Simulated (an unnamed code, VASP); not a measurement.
# HfS2 in two plane-wave programs

One calculation is typed for both programs; each brings its own data sets. How far apart do they land? The cell is taken from a series of runs on this material, whose earlier steps may have relaxed, scaled, displaced or heated it; both programs get it as it stands.

Method: plane waves, with VASP 6.6.1 beside it; PBEsol, in the unnamed code.

**1. Set-up**

It takes space group P-3m1 (No. 164, trigonal). Conventional cell: a = 3.635 Å, b = 3.635 Å, c = 5.855 Å, α = 90.00°, β = 90.00°, γ = 120.00°. Hf has 6 S at 2.51 Å nearest. Nearest to S lie 3 Hf at 2.51 Å. Farther neighbours and most contacts between anions are not listed.

As a file:

```cif
data_structure
_symmetry_space_group_name_H-M 'P-3m1'
_symmetry_Int_Tables_number 164
_cell_length_a 3.6350
_cell_length_b 3.6350
_cell_length_c 5.8550
_cell_angle_alpha 90.000
_cell_angle_beta 90.000
_cell_angle_gamma 120.000
_cell_volume 67.00
loop_
_atom_site_label
_atom_site_type_symbol
_atom_site_symmetry_multiplicity
_atom_site_Wyckoff_symbol
_atom_site_fract_x
_atom_site_fract_y
_atom_site_fract_z
_atom_site_occupancy
Hf1 Hf 1 a 0.00000 0.00000 0.00000 1
S1 S 2 d 0.66667 0.33333 0.76395 1
```

**2. VASP: dielectric response, PBEsol**

The response to a field tests empty states and converges slowly with the mesh.

Lines of VASP's logs that name or quote its potential files are left out.

INCAR reads:

```
SYSTEM = HfS2
PREC = Accurate
ENCUT = 400
EDIFF = 1E-08
NELM = 120
ISMEAR = 0
SIGMA = 0.01
LREAL = .FALSE.
ALGO = Normal
GGA = PS
NBANDS = 17
LASPH = .TRUE.
LORBIT = 11
LWAVE = .FALSE.
LCHARG = .FALSE.
ISIF = 2
LEPSILON = .TRUE.
GGA_COMPAT = .FALSE.
EFERMI = MIDGAP
KPAR = 2
```

POSCAR reads:

```
HfS2
1.0
    3.6350000000      0.0000000000      0.0000000000
   -1.8175000000      3.1480020000      0.0000000000
    0.0000000000      0.0000000000      5.8550000000
Hf S
1 2
Direct
    0.0000000000      0.0000000000      0.0000000000
    0.6666666700      0.3333333300      0.7639520500
    0.3333333300      0.6666666700      0.2360479500
```

KPOINTS reads:

```
Automatic mesh
0
Gamma
7 7 4
0 0 0
```

The projector-augmented-wave data sets are Hf_pv and S (PBE family, release 64).

Command:

```
mpirun -np 2 vasp_std
```

Numbers of over 12 decimals in the logs are rounded to 6 here.

The log of the run:

```text
[banner, memory and clock lines left out]
running    2 mpi-ranks, on    1 nodes
 distrk:  each k-point on    1 cores,    2 groups
 distr:  one band on    1 cores,    1 groups

 POSCAR found type information on POSCAR HfS
 POSCAR found :  2 types and       3 ions
|                                                                             |
|               ----> ADVICE to this user running VASP <----                  |
|                                                                             |
|     You enforced a specific xc type in the INCAR file but a different       |
|     [... a line on the potential file left out ...]
|     I HOPE YOU KNOW WHAT YOU ARE DOING!                                     |
|                                                                             |

 LDA part: xc-table for (Slater+PW92), standard interpolation
 POSCAR, INCAR and KPOINTS ok, starting setup
 FFT: planning ... GRIDC
 FFT: planning ... GRID_SOFT
 FFT: planning ... GRID
 WAVECAR not read
 entering main loop
       N       E                     dE             d eps       ncg     rms          rms(c)
DAV:   1     0.741558271201E+02    0.74156E+02   -0.95706E+03   968   0.934E+02
DAV:   2    -0.216429414209E+02   -0.95799E+02   -0.93374E+02  1262   0.214E+02
DAV:   3    -0.256514174920E+02   -0.40085E+01   -0.39994E+01  1266   0.405E+01
DAV:   4    -0.256962314442E+02   -0.44814E-01   -0.44797E-01  1318   0.498E+00
DAV:   5    -0.256972040443E+02   -0.97260E-03   -0.97239E-03  1348   0.663E-01    0.530E+01
DAV:   6    -0.241459839716E+02    0.15512E+01   -0.41523E+00  1110   0.994E+00    0.381E+01
DAV:   7    -0.241013454347E+02    0.44639E-01   -0.17251E+00  1233   0.748E+00    0.329E+00
DAV:   8    -0.240289265381E+02    0.72419E-01   -0.35151E-01  1071   0.330E+00    0.192E+00
DAV:   9    -0.240270547847E+02    0.18718E-02   -0.26740E-02  1244   0.101E+00    0.820E-01
DAV:  10    -0.240270930048E+02   -0.38220E-04   -0.26500E-03  1214   0.271E-01    0.368E-01
DAV:  11    -0.240271287979E+02   -0.35793E-04   -0.16434E-04  1285   0.818E-02    0.166E-01
DAV:  12    -0.240271231690E+02    0.56288E-05   -0.32800E-05  1214   0.312E-02    0.183E-02
DAV:  13    -0.240271247887E+02   -0.16196E-05   -0.46630E-06  1181   0.123E-02    0.935E-03
DAV:  14    -0.240271249903E+02   -0.20162E-06   -0.53045E-07  1316   0.448E-03    0.479E-03
DAV:  15    -0.240271250251E+02   -0.34783E-07   -0.40196E-08  1245   0.121E-03    0.865E-04
DAV:  16    -0.240271250381E+02   -0.13013E-07   -0.12696E-08  1008   0.594E-04    0.110E-03
DAV:  17    -0.240271250379E+02    0.23101E-09   -0.57451E-10   643   0.145E-04
   1 F= -.24027125E+02 E0= -.24027125E+02  d E =0.000000E+00
 Linear response reoptimize wavefunctions to high precision
DAV:   1    -0.240271250376E+02    0.27512E-09   -0.24645E-10   886   0.923E-05
DAV:   2    -0.240271250375E+02    0.50704E-10   -0.25404E-11   575   0.337E-05
 Linear response G [H, r] |phi>, progress :
  Direction:   1
       N       E                     dE             d eps       ncg     rms
RMM:   1    -0.746986567917E+02   -0.74699E+02    0.12749E+03  1201   0.221E+02
RMM:   2    -0.880429050845E+02   -0.13344E+02   -0.62726E+01  1890   0.376E+01
RMM:   3    -0.881286452862E+02   -0.85740E-01   -0.44918E+00  1965   0.995E+00
RMM:   4    -0.881041820894E+02    0.24463E-01   -0.31105E-01  2048   0.269E+00
RMM:   5    -0.881042297109E+02   -0.47621E-04   -0.41838E-02  2166   0.748E-01
RMM:   6    -0.881041440083E+02    0.85703E-04   -0.36420E-03  2092   0.205E-01
RMM:   7    -0.881041875419E+02   -0.43534E-04   -0.83107E-04  2159   0.647E-02
RMM:   8    -0.881041833895E+02    0.41524E-05   -0.12844E-04  2123   0.230E-02
RMM:   9    -0.881041833215E+02    0.68013E-07   -0.69738E-04  2106   0.124E-02
RMM:  10    -0.881041794842E+02    0.38373E-05   -0.63472E-04  2017   0.989E-03
RMM:  11    -0.881041808222E+02   -0.13380E-05   -0.47335E-05  1977   0.926E-03
RMM:  12    -0.881041812992E+02   -0.47698E-06   -0.53365E-04  1891   0.905E-03
RMM:  13    -0.881041817275E+02   -0.42827E-06   -0.20887E-04  1787   0.904E-03
 Linear response G [H, r] |phi>, progress :
  Direction:   2
       N       E                     dE             d eps       ncg     rms
RMM:   1    -0.762877423641E+02   -0.76288E+02    0.12527E+03  1199   0.220E+02
RMM:   2    -0.907370209798E+02   -0.14449E+02   -0.59731E+01  1886   0.371E+01
RMM:   3    -0.909209007450E+02   -0.18388E+00   -0.43194E+00  1976   0.967E+00
RMM:   4    -0.909017921416E+02    0.19109E-01   -0.32353E-01  2016   0.267E+00
RMM:   5    -0.909029025401E+02   -0.11104E-02   -0.51147E-02  2177   0.826E-01
RMM:   6    -0.909031168569E+02   -0.21432E-03   -0.49044E-03  2060   0.215E-01
RMM:   7    -0.909031483993E+02   -0.31542E-04   -0.45481E-03  2122   0.623E-02
RMM:   8    -0.909031514703E+02   -0.30710E-05   -0.39953E-04  2115   0.212E-02
[...]
RMM:   3    -0.890214233004E+02   -0.22600E+00   -0.42155E+00  1949   0.969E+00
RMM:   4    -0.890153630050E+02    0.60603E-02   -0.27913E-01  2041   0.252E+00
RMM:   5    -0.890156252240E+02   -0.26222E-03   -0.37266E-02  2124   0.717E-01
RMM:   6    -0.890156356122E+02   -0.10388E-04   -0.30618E-03  2065   0.190E-01
RMM:   7    -0.890156630218E+02   -0.27410E-04   -0.50570E-04  2102   0.606E-02
RMM:   8    -0.890156626101E+02    0.41166E-06   -0.15425E-04  2097   0.219E-02
[...]
RMM:   2    -0.118438957323E+01   -0.78613E-01   -0.25736E-02  1675   0.869E-01
RMM:   3    -0.118495069139E+01   -0.56112E-03   -0.12871E-03  1650   0.129E-01
RMM:   4    -0.118498225434E+01   -0.31563E-04   -0.73679E-05  1782   0.294E-02
RMM:   5    -0.118498429653E+01   -0.20422E-05   -0.83622E-06  1808   0.705E-03
RMM:   6    -0.118498445072E+01   -0.15419E-06   -0.19691E-06  1809   0.207E-03
RMM:   7    -0.118498445716E+01   -0.64426E-08   -0.13417E-06  1641   0.989E-04
RMM:   8    -0.118498445580E+01    0.13649E-08   -0.12575E-06  1427   0.736E-04
RMM:   9    -0.118498445112E+01    0.46776E-08   -0.13927E-06  1293   0.681E-04
RMM:  10    -0.118498443789E+01    0.13228E-07   -0.13557E-06  1209   0.673E-04
RMM:  11    -0.118498444711E+01   -0.92184E-08   -0.98837E-07  1136   0.661E-04
RMM:  12    -0.118498444825E+01   -0.11351E-08   -0.14627E-06  1061   0.659E-04
 change of polarisation eV/A/(eV/A) component  3 :     0.191    -0.198     2.370
 dielectric tensor                  component  3 :     0.516    -0.535     7.401
 Linear response to external field, progress :
  Direction:   1
       N       E                     dE             d eps       ncg     rms          rms(c)
RMM:   1    -0.191654583961E+01   -0.19165E+01   -0.11723E+01  4574   0.578E+00
RMM:   2    -0.203605748644E+01   -0.11951E+00   -0.62957E-02  3515   0.986E-01    0.279E+00
RMM:   3    -0.192667263610E+01    0.10938E+00   -0.20127E-01  3601   0.180E+00    0.166E+00
RMM:   4    -0.196228069402E+01   -0.35608E-01   -0.13987E-01  3800   0.157E+00    0.633E-01
RMM:   5    -0.198243668962E+01   -0.20156E-01   -0.52602E-03  3588   0.420E-01    0.964E-02
RMM:   6    -0.198793275629E+01   -0.54961E-02   -0.50963E-04  3664   0.133E-01    0.584E-02
RMM:   7    -0.198999044633E+01   -0.20577E-02    0.62139E-05  3748   0.396E-02    0.224E-02
RMM:   8    -0.199013218693E+01   -0.14174E-03   -0.57195E-05  3537   0.312E-02    0.963E-03
RMM:   9    -0.199007846645E+01    0.53720E-04   -0.25095E-05  3465   0.141E-02    0.202E-03
RMM:  10    -0.199010069564E+01   -0.22229E-04    0.86438E-06  3933   0.388E-03    0.114E-03
RMM:  11    -0.199009779231E+01    0.29033E-05    0.49979E-08  3850   0.164E-03    0.319E-04
RMM:  12    -0.199009776867E+01    0.23639E-07    0.17637E-06  3964   0.812E-04    0.292E-04
RMM:  13    -0.199009505052E+01    0.27182E-05    0.92678E-07  3958   0.643E-04    0.391E-05
RMM:  14    -0.199009452448E+01    0.52604E-06    0.33390E-07  3827   0.563E-04    0.180E-05
RMM:  15    -0.199009457050E+01   -0.46024E-07    0.30076E-07  2684   0.522E-04    0.391E-06
 change of polarisation eV/A/(eV/A) component  1 :     3.784    -0.809     0.187
 dielectric tensor                  component  1 :    11.221    -2.184     0.504
 Linear response to external field, progress :
  Direction:   2
       N       E                     dE             d eps       ncg     rms          rms(c)
RMM:   1    -0.192009279834E+01   -0.19201E+01   -0.11758E+01  4556   0.575E+00
RMM:   2    -0.203602808424E+01   -0.11594E+00   -0.63875E-02  3544   0.990E-01    0.279E+00
RMM:   3    -0.192681122465E+01    0.10922E+00   -0.20248E-01  3584   0.181E+00    0.166E+00
RMM:   4    -0.196222243020E+01   -0.35411E-01   -0.13929E-01  3839   0.157E+00    0.631E-01
RMM:   5    -0.198257861351E+01   -0.20356E-01   -0.51475E-03  3619   0.416E-01    0.952E-02
RMM:   6    -0.198792594541E+01   -0.53473E-02   -0.61798E-04  3689   0.127E-01    0.580E-02
RMM:   7    -0.199003131478E+01   -0.21054E-02   -0.23134E-04  3760   0.396E-02    0.218E-02
RMM:   8    -0.199013388167E+01   -0.10257E-03   -0.80573E-05  3577   0.291E-02    0.865E-03
RMM:   9    -0.199009915883E+01    0.34723E-04   -0.10392E-04  3562   0.126E-02    0.184E-03
RMM:  10    -0.199011094098E+01   -0.11782E-04   -0.48990E-05  3953   0.372E-03    0.132E-03
RMM:  11    -0.199010913959E+01    0.18014E-05   -0.69452E-06  3813   0.176E-03    0.247E-04
RMM:  12    -0.199011051145E+01   -0.13719E-05   -0.78331E-06  3984   0.820E-04    0.248E-04
RMM:  13    -0.199010867251E+01    0.18389E-05   -0.34046E-06  3809   0.568E-04    0.665E-05
RMM:  14    -0.199010763909E+01    0.10334E-05   -0.14849E-06  3688   0.546E-04    0.482E-05
RMM:  15    -0.199010761140E+01    0.27690E-07   -0.12452E-06  2659   0.507E-04    0.259E-05
RMM:  16    -0.199010757006E+01    0.41345E-07   -0.11471E-06  2584   0.505E-04    0.164E-05
RMM:  17    -0.199010754068E+01    0.29376E-07   -0.11078E-06  2552   0.505E-04    0.628E-06
 change of polarisation eV/A/(eV/A) component  2 :    -0.811     3.784    -0.000
 dielectric tensor                  component  2 :    -2.189    11.221    -0.000
 Linear response to external field, progress :
  Direction:   3
       N       E                     dE             d eps       ncg     rms          rms(c)
RMM:   1    -0.110577658679E+01   -0.11058E+01   -0.53942E+00  2083   0.528E+00
RMM:   2    -0.118438946605E+01   -0.78613E-01   -0.25735E-02  1675   0.869E-01    0.351E+00
RMM:   3    -0.766086900536E+00    0.41830E+00   -0.71813E-01  1591   0.306E+00    0.928E-01
RMM:   4    -0.764182450937E+00    0.19044E-02   -0.67575E-02  1732   0.106E+00    0.562E-01
RMM:   5    -0.778640777670E+00   -0.14458E-01   -0.11793E-02  1629   0.533E-01    0.227E-01
RMM:   6    -0.784825049218E+00   -0.61843E-02   -0.10994E-03  1770   0.158E-01    0.172E-01
RMM:   7    -0.789672947635E+00   -0.48479E-02   -0.42153E-04  1588   0.115E-01    0.339E-02
RMM:   8    -0.789850527258E+00   -0.17758E-03   -0.28203E-05  1714   0.298E-02    0.169E-02
RMM:   9    -0.790068864219E+00   -0.21834E-03   -0.12863E-05  1698   0.192E-02    0.627E-03
RMM:  10    -0.790081014715E+00   -0.12150E-04   -0.19984E-06  1756   0.453E-03    0.357E-03
RMM:  11    -0.790101851785E+00   -0.20837E-04   -0.41384E-06  1819   0.168E-03    0.240E-03
RMM:  12    -0.790092855530E+00    0.89963E-05    0.22277E-06  1788   0.124E-03    0.592E-04
RMM:  13    -0.790089168857E+00    0.36867E-05   -0.30689E-06  1832   0.801E-04    0.270E-04
RMM:  14    -0.790088403031E+00    0.76583E-06   -0.71076E-07  1539   0.557E-04    0.764E-05
RMM:  15    -0.790088442833E+00   -0.39802E-07   -0.67306E-07  1178   0.501E-04    0.363E-05
RMM:  16    -0.790088214471E+00    0.22836E-06   -0.15497E-06  1095   0.499E-04    0.188E-05
RMM:  17    -0.790088268009E+00   -0.53537E-07   -0.65403E-07   986   0.492E-04    0.680E-06
 change of polarisation eV/A/(eV/A) component  3 :     0.063    -0.159     1.459
 dielectric tensor                  component  3 :     0.169    -0.429     4.940
 Born effective charges drift removed
```

OUTCAR, selected parts (step 2):

```text
ion  position               nearest neighbor table
   1  0.000  0.000  0.000-   3 2.51   2 2.51   3 2.51   2 2.51   2 2.51   3 2.51
   2  0.667  0.333  0.764-   1 2.51   1 2.51   1 2.51
   3  0.333  0.667  0.236-   1 2.51   1 2.51   1 2.51

  LATTYP: Found a hexagonal cell.
 ALAT       =     3.6350000000
 C/A-ratio  =     1.6107290234

 Subroutine GETGRP returns: Found 12 space group operations
 (whereof 12 operations were pure point group operations)

The static configuration has the point symmetry D_3d.

 Found     28 irreducible k-points:

   k-points           NKPTS =     28   k-points in BZ     NKDIM =     28   number of bands    NBANDS=     17

   dimension x,y,z NGX =    24 NGY =   24 NGZ =   40
   dimension x,y,z NGXF=    48 NGYF=   48 NGZF=   80

   ENCUT  =  400.0 eV  29.40 Ry    5.42 a.u.   5.93  5.93  9.55*2*pi/ulx,y,z

   NELECT =      22.0000    total number of electrons

 k-points in reciprocal lattice and weights: Automatic mesh
   0.00000000  0.00000000  0.00000000       0.005
   0.14285714 -0.00000000  0.00000000       0.031
   0.28571429 -0.00000000  0.00000000       0.031
   0.42857143 -0.00000000  0.00000000       0.031
   0.14285714  0.14285714  0.00000000       0.031
   0.28571429  0.14285714  0.00000000       0.061
   0.42857143  0.14285714  0.00000000       0.031
   0.28571429  0.28571429  0.00000000       0.031
   0.00000000  0.00000000  0.25000000       0.010
[...]
0.42857143  0.14285714  0.50000000       0.031
   0.28571429  0.28571429  0.50000000       0.031

 average (electrostatic) potential at core
       1 -38.8716       2 -87.3165       3 -87.3165

  Total        0.0622911      0.0622911      1.4134651     -0.0000000     -0.0000000      0.0000000
  in kB        1.4896012      1.4896009     33.8009848     -0.0000000     -0.0000000      0.0000000
  external PRESSURE =      12.2600623 kB  Pullay stress =       0.0000000 kB

  energy-cutoff  :      400.00
  volume of cell :       67.00
      direct lattice vectors                 reciprocal lattice vectors
     3.635000000  0.000000000  0.000000000     0.275103164  0.158830903  0.000000000
    -1.817500000  3.148002000  0.000000000     0.000000000  0.317661806  0.000000000
     0.000000000  0.000000000  5.855000000     0.000000000  0.000000000  0.170794193

 POSITION                                       TOTAL-FORCE (eV/Angst)
 -----------------------------------------------------------------------------------
      0.00000      0.00000      0.00000        -0.000000      0.000000      0.000000
      1.81750      1.04933      4.47294         0.000000     -0.000000     -0.512269
     -0.00000      2.09867      1.38206        -0.000000      0.000000      0.512269
 -----------------------------------------------------------------------------------
    total drift:                               -0.000000     -0.000000      0.000000

 MACROSCOPIC STATIC DIELECTRIC TENSOR (including local field effects in DFT)
 ------------------------------------------------------
          11.221205     0.000000     0.000000
           0.000000    11.221203    -0.000000
           0.000000     0.000000     4.940172
 ------------------------------------------------------

 PIEZOELECTRIC TENSOR (including local field effects)  for field in x, y, z        (C/m^2)
          XX          YY          ZZ          XY          YZ          ZX
  --------------------------------------------------------------------------------
  x     0.00000     0.00000     0.00000     0.00000     0.00000     0.00000
  y     0.00000     0.00000     0.00000     0.00000     0.00000     0.00000
  z     0.00000     0.00000     0.00000     0.00000     0.00000     0.00000

 BORN EFFECTIVE CHARGES (including local field effects) (in |e|, cummulative output)
 ---------------------------------------------------------------------------------
 ion    1
    1     7.16929     0.00000     0.00000
    2     0.00000     7.16929     0.00000
    3    -0.00000     0.00000     1.81338
 ion    2
    1    -3.58465     0.00000     0.00000
    2     0.00000    -3.58465    -0.00000
    3     0.00000     0.00000    -0.90669
 ion    3
    1    -3.58465     0.00000     0.00000
    2     0.00000    -3.58465    -0.00000
    3     0.00000     0.00000    -0.90669
```

Harder data sets than Hf_pv exist (the GW ones), and pressures, volumes and forces can shift noticeably with them.

**Rerun: too coarse a k mesh for the dielectric tensor**

The dielectric tensor of VASP's dielectric run in step 2 comes from a 7×7×4 mesh. It converges far more slowly with the k mesh than the energy does, because the transitions with the least energy weigh most and often lie in a small part of the zone. VASP doesn't warn of that, so only denser meshes can show it.

The rerun has a denser mesh. Changes to INCAR:

```diff
-KPAR = 2
+KPAR = 8
```

KPOINTS:

```
Automatic mesh
0
Gamma
14 14 8
0 0 0
```

KPAR shares the k points among the ranks. The runs side by side:

| run | k mesh | ε∞ xx | ε∞ zz | Born charge xx of the first Hf (e) | Born charge xx of the first S (e) |
| --- | --- | --- | --- | --- | --- |
| first run | 7×7×4 | 11.221 | 4.940 | 7.169 | -3.585 |
| the same again | 7×7×4 | 11.221 | 4.940 | 7.169 | -3.585 |
| test | 11×11×6 | 10.338 | 4.924 | 6.851 | -3.425 |
| rerun | 14×14×8 | 10.241 | 4.923 | 6.827 | -3.413 |

The last two rows agree within 0.098 in ε∞ and 0.025 e, so these results are converged in this setting to about that. The first run was on 2 MPI ranks of Intel Xeon Platinum 8259CL at 2.50GHz (Skylake/Cascade Lake), shared host. The new runs used another build of VASP 6.6.1, on 8 MPI ranks of AMD EPYC (Zen 3) in a virtual machine, shared host.

ε∞ xx goes from 11.221 to 10.241 (-8.7 %), the Born charge xx of the first Hf goes from 7.169 to 6.827 e (-4.8 %) and the Born charge xx of the first S goes from -3.585 to -3.413 e (-4.8 %). The new values replace the first ones. The other numbers above are still those of the first settings.

(Part 1 of 2 ends here.)

[Lines on the potential files, build, host, timing and source positions are cut from VASP's logs without a mark.]

[Logs are printed without paths, hosts, clocks, repeated set-up lines and the standing remarks that a program may print on its own settings, such as how far it seeks lower states.]

[Hosts, paths, dates, database ids (printed as entryN), source tags and the programs' standing remarks are cut or masked in the printed files.]

[VASP runs that did not converge can be left out without a line of their own.]
